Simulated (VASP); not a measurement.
Write the native input for VASP 6.6.1 that does the following.

```yaml
Task: relaxation of cell and atoms
Functional: RPBE
Potentials_or_basis: VASP PAW PBE potentials, release 64 (K_sv, Mg_sv, F)
Cutoff: 600 eV
k_mesh: 6 × 6 × 6
Occupations: gaussian, width 0.01 eV
Spin: no spin polarisation
Dipole_correction: no
Further_INCAR_settings: ALGO = Normal; EDIFF = 1e-07; IBRION = 2; EDIFFG = -0.02; NSW = 100; ISIF = 3
```

The structure of KMgF3 lies in POSCAR:

```
KMgF3
1.0
    3.9859000000      0.0000000000      0.0000000000
    0.0000000000      3.9859000000      0.0000000000
    0.0000000000      0.0000000000      3.9859000000
K Mg F
1 1 3
Direct
    0.5000000000      0.5000000000      0.5000000000
    0.0000000000      0.0000000000      0.0000000000
    0.5000000000      0.0000000000      0.0000000000
    0.0000000000      0.5000000000      0.0000000000
    0.0000000000      0.0000000000      0.5000000000
```

These files were run (other wordings do the same):

INCAR

```
ALGO = Normal ; EDIFF = 1E-7
EDIFFG = -0.02 ; ENCUT = 600
GGA = RP ; GGA_COMPAT = False
IBRION = 2 ; ISIF = 3
ISMEAR = 0 ; LASPH = True
LCHARG = False ; LREAL = False
LWAVE = False ; NELM = 120
NELMIN = 4 ; NSW = 100
PREC = Accurate ; SIGMA = 0.01
```

KPOINTS

```
k-points
0
Gamma
  6 6 6
```

Potentials or basis: VASP PAW PBE potentials, release 64 (K_sv, Mg_sv, F).

Run with:

```console
$ cat potpaw_PBE.64/K_sv/POTCAR potpaw_PBE.64/Mg_sv/POTCAR potpaw_PBE.64/F/POTCAR > POTCAR
$ mpirun -np 1 vasp_std > vasp.out
```

It gave:

```
Relaxed volume                        : 14.14 Å³/atom
Relaxed cell                          : a = 4.135 Å, b = 4.135 Å, c = 4.135 Å, α = 90.00°, β = 90.00°, γ = 90.00°
Space group after relaxing (to 0.1 Å) : Pm-3m (No. 221)
Energy gained by relaxing             : 32.9 meV/atom
Ionic steps                           : 3
Pressure after relaxing               : -0.1 GPa
Band gap on the k mesh                : 6.84 eV (least direct gap 7.15 eV)
```

Caveat: the cutoff is under 1.25 times the usual one of these potentials, so pressure, stress and relaxed cells hold a basis-set (Pulay) error; the PAW data sets were made with another functional, which shifts forces and pressure a little.

Wall time 66 s on 1 thread of AMD EPYC 7R13 Processor (Zen 3), on a shared host, peak memory 0.17 GiB.

Checking the settings:

There is a fault in the input of the VASP run above. ENCUT = 600 eV leaves little margin over the default cutoff (ENMAX) of the Mg_sv potential. An incomplete basis shows most in the stress, where it acts as a false pressure (Pulay stress), and so also in a relaxed cell. The usual choice for stresses is about 1.3 times the largest ENMAX.

So the calculation was run again with this line in the INCAR, and nothing else changed:

```
ENCUT = 650
```

|  | first run | second run |
| --- | --- | --- |
| relaxed volume per atom (Å³) | 14.14 | 14.13 |
| relaxed length of the first cell vector (Å) | 4.135 | 4.134 |
| gap on the k mesh (eV) | 6.84 | 6.85 |

Here the values hardly move, which could only be known by checking.

Both runs used VASP 6.6.1, the later one in a build with local bug fixes that don't change this comparison. The second took 92 s on one core of an Intel Xeon Platinum 8375C, on a shared host.
